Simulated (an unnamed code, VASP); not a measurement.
Two plane-wave programs on Si8N

File INCAR:

```
SYSTEM = Si8N
ALGO = Normal ; EDIFF = 1E-7
EDIFFG = -0.04 ; ENCUT = 600
GGA = PE ; IBRION = 2
ISIF = 3 ; ISMEAR = 0
LASPH = .True. ; LCHARG = .False.
LREAL = .False. ; LWAVE = .False.
NELM = 60 ; NSW = 90
PREC = Accurate ; SIGMA = 0.1
```

File KPOINTS:

```
k-points
0
Gamma
  3 3 6
  0 0 0
```

File POSCAR:

```
Si8N
1.0
    7.9261672706      0.0000000000      0.0000000000
   -3.9630836353      6.8642622110      0.0000000000
    0.0000000000      0.0000000000      2.9807355841
Si N
8 1
Direct
    0.8349819069      0.1650180931      0.0000000000
    0.8349819069      0.6699638138      0.0000000000
    0.3300361862      0.1650180931      0.0000000000
    0.1650180931      0.8349819069      0.0000000000
    0.1650180931      0.3300361862      0.0000000000
    0.6699638138      0.8349819069      0.0000000000
    0.3333333333      0.6666666667      0.0000000000
    0.6666666667      0.3333333333      0.0000000000
    0.0000000000      0.0000000000      0.5000000000
```

Input for the unnamed code:

```yaml
crystal:
  lattice:
    - [7.9261672706, 0.0, 0.0]
    - [-3.9630836353, 6.864262211, 0.0]
    - [0.0, 0.0, 2.9807355841]
  atoms:
    - { symbol: Si, position: [0.8349819069, 0.1650180931, 0.0] }
    - { symbol: Si, position: [0.8349819069, 0.6699638138, 0.0] }
    - { symbol: Si, position: [0.3300361862, 0.1650180931, 0.0] }
    - { symbol: Si, position: [0.1650180931, 0.8349819069, 0.0] }
    - { symbol: Si, position: [0.1650180931, 0.3300361862, 0.0] }
    - { symbol: Si, position: [0.6699638138, 0.8349819069, 0.0] }
    - { symbol: Si, position: [0.3333333333, 0.6666666667, 0.0] }
    - { symbol: Si, position: [0.6666666667, 0.3333333333, 0.0] }
    - { symbol: "N", position: [0.0, 0.0, 0.5] }
basis:
  ecutwfc: 420
kpoints:
  mp_grid: { grid: [3, 3, 6] }
hamiltonian:
  xc: pbe
scf:
  occupations: { method: gaussian, width: 0.1 }
  lower_state_search: "off"
output:
  forces: true
  stress: true
  eigenvalues: true
relax:
  adjacent_minimum: "off"
  f_tol: 0.04
  max_steps: 70
  cell: { stress_tol: 0.4 }
```

Alike in both runs: task relaxation of cell and atoms; functional PBE; k mesh 3 × 3 × 6; occupations gaussian, width 0.1 eV; no spin polarisation.

```csv
,VASP,unnamed code
version,VASP 6.6.1,unnamed code
potentials or method,"VASP PAW PBE potentials, release 64 (Si, N), cutoff 600 eV","scalar-relativistic, plane waves, PAW"
valence electrons in the cell,37,37
```

```tsv
	VASP	unnamed code	unnamed code less VASP
gap on the k mesh at the Fermi level, each at its own relaxed structure (eV)	none	none	-
relaxed volume (Å³/atom)	17.17	17.18	+0.014
relaxed cell length with the largest relative difference (Å)	2.668	2.670	+0.0023
```

A gap of «none» marks a metal or a gap that the smearing closes.

Noted on VASP's run: too few bands were computed for a metal, which may touch its energy and stress.

Run times:

- unnamed code: 25 s of wall time on 1 thread of an Arm Neoverse V1, started by `dft run input.yaml --threads 1 --pin off --max-ram 2048MiB --backend cpu --events-out ev --progress --plain --runs-dir out`.

Each run was timed once on a shared host, so it is rough. The unnamed code's time covers its whole relaxation, of 6 steps. The unnamed code was a development build. These times show the scale of the cost.

A second look at the settings:

The output of the VASP run above holds a warning:

```
Your highest band is occupied at some k-points! Unless you are
performing a calculation for an insulator or semiconductor, without
unoccupied bands, you have included TOO FEW BANDS!! Please increase
the parameter NBANDS in file INCAR to ensure that the highest band
is unoccupied at all k-points. It is always recommended to include
a few unoccupied bands to accelerate the convergence of
molecular-dynamics runs (even for insulators or semiconductors),
since the presence of unoccupied bands improves wavefunction
prediction and helps to suppress 'band-crossings'.
```

With 23 bands the highest one wasn't always empty. A run without an empty band can't tell whether further states should be occupied, and if they should, its results are off.

So the calculation was run again with this line in the INCAR, and nothing else changed:

```
NBANDS = 33
```

The warning no longer appears.

|  | first run | second run |
| --- | --- | --- |
| relaxed volume per atom (Å³) | 17.17 | 17.17 |
| relaxed length of the third cell vector (Å) | 2.668 | 2.668 |

Here the values hardly move, which could only be known by checking.

Both runs used VASP 6.6.1, the later one in a build with local bug fixes.
